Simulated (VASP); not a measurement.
# CaO (Lime): a GW gap and what it depends on, part 3 of 3

Aim: test the GW correction to the gap of CaO (Lime). The starting structure is a measured crystal structure from the Crystallography Open Database. Cell and atoms stay as given.

VASP 6.6.1.

Results so far: G0W0 (response cutoff 100 eV, 4×4×4 mesh) 5.82 eV; G0W0 (response cutoff 160 eV, 4×4×4 mesh) 5.95 eV; G0W0 (response cutoff 240 eV, 4×4×4 mesh) 6.06 eV; GW0 with iterated eigenvalues (response cutoff 160 eV, 4×4×4 mesh) 6.48 eV; G0W0 (response cutoff 100 eV, 5×5×5 mesh) 6.04 eV.

## Step 7: G0W0 (response cutoff 100 eV, 4×4×4 mesh, 8 empty bands)

Level of this step: G0W0 on LDA; plane waves and PAW (Ca_sv_GW, O_GW) (VASP).

It reads the orbitals and their derivatives (WAVECAR and WAVEDER) of a run with the empty bands, which follows a ground-state run; neither is shown.

Input file INCAR:

```
SYSTEM = CaO
PREC = Accurate
ENCUT = 440
ISMEAR = 0
SIGMA = 0.01
LREAL = .FALSE.
GGA = CA
NBANDS = 16
ALGO = EVGW0
NELMGW = 1
ENCUTGW = 100
NOMEGA = 40
PRECFOCK = Fast
NBANDSGW = 16
LWAVE = .FALSE.
LCHARG = .FALSE.
```

Input file POSCAR:

```
CaO
1.0
    0.0000000000      2.4065000000      2.4065000000
    2.4065000000      0.0000000000      2.4065000000
    2.4065000000      2.4065000000      0.0000000000
Ca O
1 1
Direct
    0.0000000000      0.0000000000      0.0000000000
    0.5000000000      0.5000000000      0.5000000000
```

Input file KPOINTS:

```
Automatic mesh
0
Gamma
4 4 4
0 0 0
```

PAW data sets: Ca_sv_GW and O_GW (LDA family, release 64).

On the command line:

```console
mpirun -np 4 vasp_std
```

The program printed:

```text
[banner, memory and clock lines left out]
running    4 mpi-ranks, on    1 nodes
[...]
[... a notice as in an earlier step ...]

 LDA part: xc-table for (Slater(with rela. corr.)+CA(PZ))
 , standard interpolation
 found WAVECAR, reading the header
 POSCAR, INCAR and KPOINTS ok, starting setup
[...]
reading WAVECAR
 the WAVECAR file was read successfully
 initial charge from wavefunction
 available memory per node:     29.46 GB, setting MAXMEM to     30170

 The Fermi energy was updated, please check that it is located mid-gap
 values below the HOMO (VB) or above the LUMO (CB) will cause erroneous energies
 E-fermi :   5.9252

 calculate exact exchange contribution
 the WAVEDER file was read successfully
energies w=
    0.000    0.000    1.557    0.000    3.104    0.000    4.634    0.000
    6.140    0.000    7.617    0.000    9.063    0.000   10.477    0.000
   11.860    0.000   13.215    0.000   14.545    0.000   15.857    0.000
[...]
total number of BLAS operations          2.13 Gflops
NQ=   4    0.2500    0.2500    0.0000,
|.........|.........|.........|.........|.........|.........|.........|.........
 performed         90000 updates of chi_q(r,r)
 total number of BLAS operations          2.91 Gflops
NQ=   5    0.5000    0.2500    0.0000,
|.........|.........|.........|.........|.........|.........|.........|.........
 performed        128000 updates of chi_q(r,r)
 total number of BLAS operations          4.15 Gflops
NQ=   6   -0.2500    0.2500    0.0000,
|.........|.........|.........|.........|.........|.........|.........|.........
 performed        161000 updates of chi_q(r,r)
 total number of BLAS operations          5.09 Gflops
NQ=   7    0.5000    0.5000    0.0000,
|.........|.........|.........|.........|.........|.........|.........|.........
 performed        180000 updates of chi_q(r,r)
 total number of BLAS operations          5.73 Gflops
NQ=   8   -0.2500    0.5000    0.2500,
|.........|.........|.........|.........|.........|.........|.........|.........
 performed        207000 updates of chi_q(r,r)
 total number of BLAS operations          6.75 Gflops
 resolving degeneracies of screened two electron integrals

 calculate QP shifts <psi_nk| G(iteration)W_0 |psi_nk>: iteration 1
 entering main loop
```

It took 5.4 s on 4 MPI ranks of AMD EPYC 9R14 (Zen 4), shared host; peak memory 0.38 GiB.

Parts of OUTCAR (step 7):

```text
 QP shifts <psi_nk| G(iteration)W_0 |psi_nk>: iteration 1
 for sc-GW calculations column KS-energies equals QP-energies in previous step
 and V_xc(KS)=  KS-energies - (<T + V_ion + V_H > + <T+V_H+V_ion>^1  + <V_x>^1)
 k-point   1 :       0.0000    0.0000    0.0000
  band No.  KS-energies  QP-energies   sigma(KS)   V_xc(KS)     V^pw_x(r,r')   Z            occupation Imag(sigma)
    ...
      5     -10.9975     -13.3829     -22.3047     -18.8384     -30.4150       0.6882       2.0000       1.6505
      6       4.1893       4.1191     -19.3373     -19.2427     -24.3853       0.7425       2.0000       0.3019
      7       4.1893       4.1191     -19.3373     -19.2427     -24.3853       0.7425       2.0000       0.3019
      8       4.1893       4.1191     -19.3373     -19.2427     -24.3853       0.7425       2.0000       0.3019
      9       8.7294      10.6925      -9.0358     -11.4254      -6.3087       0.8215       0.0000      -0.1666
     10      10.2932      13.7225      -9.6912     -13.9611      -6.4900       0.8031       0.0000      -0.2302
     11      10.2932      13.7225      -9.6912     -13.9611      -6.4900       0.8031       0.0000      -0.2302
     12      10.2932      13.7225      -9.6912     -13.9611      -6.4900       0.8031       0.0000      -0.2302
    ...

[... 1 part as in an earlier step ...]

[... 2 further parts left out ...]
[key lines of the parts left out:]
E-fermi :   5.9252
```

G0W0 (response cutoff 100 eV, 4×4×4 mesh, 8 empty bands): the quasiparticle gap on this mesh is 6.251 eV, +2.779 eV from the LDA gap on the same points, with 16 bands.

## Step 8: The runs compared

```csv
run,LDA gap on the mesh (eV),GW gap (eV),correction (eV),bands
"G0W0 (response cutoff 100 eV, 4×4×4 mesh)",3.472,5.824,2.353,64
"G0W0 (response cutoff 160 eV, 4×4×4 mesh)",3.472,5.947,2.475,132
"G0W0 (response cutoff 240 eV, 4×4×4 mesh)",3.472,6.063,2.591,236
"GW0 with iterated eigenvalues (response cutoff 160 eV, 4×4×4 mesh)",3.472,6.476,3.005,132
"G0W0 (response cutoff 100 eV, 5×5×5 mesh)",3.662,6.042,2.381,64
"G0W0 (response cutoff 100 eV, 4×4×4 mesh, 8 empty bands)",3.472,6.251,2.779,16
```

## Step 9: Results

```yaml
gap_g0w0_response_cutoff_100_ev_4x4x4_mesh: 5.824 eV
gap_g0w0_response_cutoff_160_ev_4x4x4_mesh: 5.947 eV
gap_g0w0_response_cutoff_240_ev_4x4x4_mesh: 6.063 eV
gap_gw0_with_iterated_eigenvalues_response_cutoff_160_ev_4x4x4_mesh: 6.476 eV
gap_g0w0_response_cutoff_100_ev_5x5x5_mesh: 6.042 eV
gap_g0w0_response_cutoff_100_ev_4x4x4_mesh_8_empty_bands: 6.251 eV
```

In words: The correction to the LDA gap of CaO (Lime) is +2.353 eV at a response cutoff of 100 eV, +2.475 eV at a response cutoff of 160 eV, +2.591 eV at a response cutoff of 240 eV. The number of bands rises with the cutoff. On a 5×5×5 mesh in place of 4×4×4 the correction is +2.381 eV against +2.353 eV. The LDA gap lies between other k-points on the two meshes (0.0000 0.0000 0.0000 to 0.4000 0.4000 0.0000 against 0.0000 0.0000 0.0000 to 0.5000 0.5000 0.0000), so the two corrections belong to different transitions. Iterating the eigenvalues in G raises the gap by +0.529 eV. With 8 empty bands alone, a slip made on purpose, the correction is +2.779 eV against +2.353 eV. Errors of the two band edges can cancel in a gap, so a value close to the better runs would prove nothing. From a response cutoff of 160 to 240 eV the correction still moves by +0.116 eV, so cutoff and bands aren't shown to be converged. The LDA gap along the bands, from another run on this structure, is 3.462 eV. On the 4×4×4 mesh it is 3.472 eV, so this mesh comes close to the edges. On the 5×5×5 mesh it is 3.662 eV, so this mesh misses the band edges. Further runs on this material are not shown.

## Rerun on a finer frequency grid

The main run discussed here is shown in an earlier part, not in this one.

One setting of the run of evGW0 on LDA for CaO with 132 bands and a gap of 6.476 eV needs a second look, although the log doesn't warn of it: the frequency grid. NOMEGA = 40 has to cover frequencies up to 319 eV, and near 10 eV its points are 1.42 eV apart. A coarse grid also brings a wide broadening, because the default CSHIFT goes as OMEGAMAX/NOMEGA, and that shifts the quasiparticle levels.

The cure is more frequencies, with the end of the grid's dense part (OMEGAMAX) set by hand. CSHIFT is fixed as well, or the broadening would change with every grid. After a fresh ground state and empty bands, the GW step runs with these changes:

```diff
-NOMEGA = 40
+NOMEGA = 384
+MAXMEM = 1400
+OMEGAMAX = 30
+CSHIFT = 0.2
```

MAXMEM only caps each rank's memory. Started by `mpirun -np 6 vasp_std`, it gives these band edges in OUTCAR:

```text
 k-point   1 :       0.0000    0.0000    0.0000
  band No. old QP-enery  QP-energies   sigma(KS)   T+V_ion+V_H  V^pw_x(r,r')   Z            occupation Imag(sigma)
    ...
      8       3.2264       3.2195     -20.2148      23.4320     -24.3853       0.7517       2.0000       0.0443
    ...
 k-point   7 :       0.5000    0.5000    0.0000
  band No. old QP-enery  QP-energies   sigma(KS)   T+V_ion+V_H  V^pw_x(r,r')   Z            occupation Imag(sigma)
    ...
      9       9.6006       9.6078      -9.7770      19.3862      -5.5636       0.8276       0.0000      -0.0383
```

All runs of the test:

| run | NOMEGA | OMEGAMAX (eV) | CSHIFT (eV) | spacing near 10 eV (eV) | gap (eV) | wall time |
| --- | --- | --- | --- | --- | --- | --- |
| first run | 40 | default | default | 1.42 | 6.476 | 87 s |
| the same again | 40 | default | default | 1.42 | 6.479 | 47 s |
| test | 192 | 30 | 0.4 | 0.30 | 6.410 | 63 s |
| test | 192 | 30 | 0.2 | 0.30 | 6.393 | 60 s |
| rerun | 384 | 30 | 0.2 | 0.15 | 6.388 | 78 s |

Doubling the grid from 192 to 384 points moves the gap by 5 meV. Halving the broadening from 0.4 to 0.2 eV moves it by 17 meV. The rerun is thus converged in the frequency integration to about 0.02 eV. The first run was on 4 MPI ranks of AMD EPYC 9R14 (Zen 4), shared host. The new runs used another build of VASP 6.6.1, on 6 MPI ranks of AMD EPYC (Zen 5) in a virtual machine, shared host.

Each of these GW runs was repeated in this way:

| run | first gap (eV) | rerun (eV) | change (eV) | direct gap (eV) | NOMEGA | last doubling (eV) | wall time, on various hosts |
| --- | --- | --- | --- | --- | --- | --- | --- |
| G0W0 on LDA, 16 bands, ENCUTGW 100 eV, 4×4×4 mesh (step 7) | 6.251 | 6.191 | -0.060 | 6.573 → 6.515 | 40 → 768 | +0.001 | 5.4 s (4 ranks) → 15 s (4 ranks) |
| G0W0 on LDA, 64 bands, ENCUTGW 100 eV, 4×4×4 mesh | 5.824 | 5.757 | -0.067 | 6.184 → 6.119 | 40 → 384 | -0.007 | 10 s (4 ranks) → 18 s (4 ranks) |
| G0W0 on LDA, 132 bands, ENCUTGW 160 eV, 4×4×4 mesh | 5.947 | 5.879 | -0.068 | 6.370 → 6.305 | 40 → 384 | -0.009 | 23 s (4 ranks) → 45 s (4 ranks) |
| evGW0 on LDA, 132 bands, ENCUTGW 160 eV, 4×4×4 mesh | 6.476 | 6.388 | -0.088 | 6.791 → 6.712 | 40 → 384 | -0.005 | 87 s (4 ranks) → 78 s (6 ranks) |
| G0W0 on LDA, 236 bands, ENCUTGW 240 eV, 4×4×4 mesh | 6.063 | 5.996 | -0.067 | 6.472 → 6.406 | 40 → 384 | -0.006 | 52 s (4 ranks) → 85 s (8 ranks) |
| G0W0 on LDA, 64 bands, ENCUTGW 100 eV, 5×5×5 mesh | 6.042 | 5.991 | -0.052 | 6.182 → 6.126 | 40 → 384 | +0.005 | 27 s (4 ranks) → 20 s (8 ranks) |

The coarse grids put every gap too high, by 0.05 to 0.09 eV. The reruns' values replace them. The error isn't the same in every run: differences between these gaps change by up to 0.04 eV, so comparisons between the runs should be read from the reruns too. Any other number above that rests on the quasiparticle levels is still that of the coarse grid. The reruns keep the bands, response cutoff and k mesh of the first, so they say nothing about convergence in those.

[Lines on the potential files, build, host, timing and source positions are cut from VASP's logs without a mark.]

[Logs are printed without paths, hosts, clocks, repeated set-up lines and the standing remarks that a program may print on its own settings, such as how far it seeks lower states.]

[Hosts, paths, dates, database ids (printed as entryN), source tags and the programs' standing remarks are cut or masked in the printed files.]
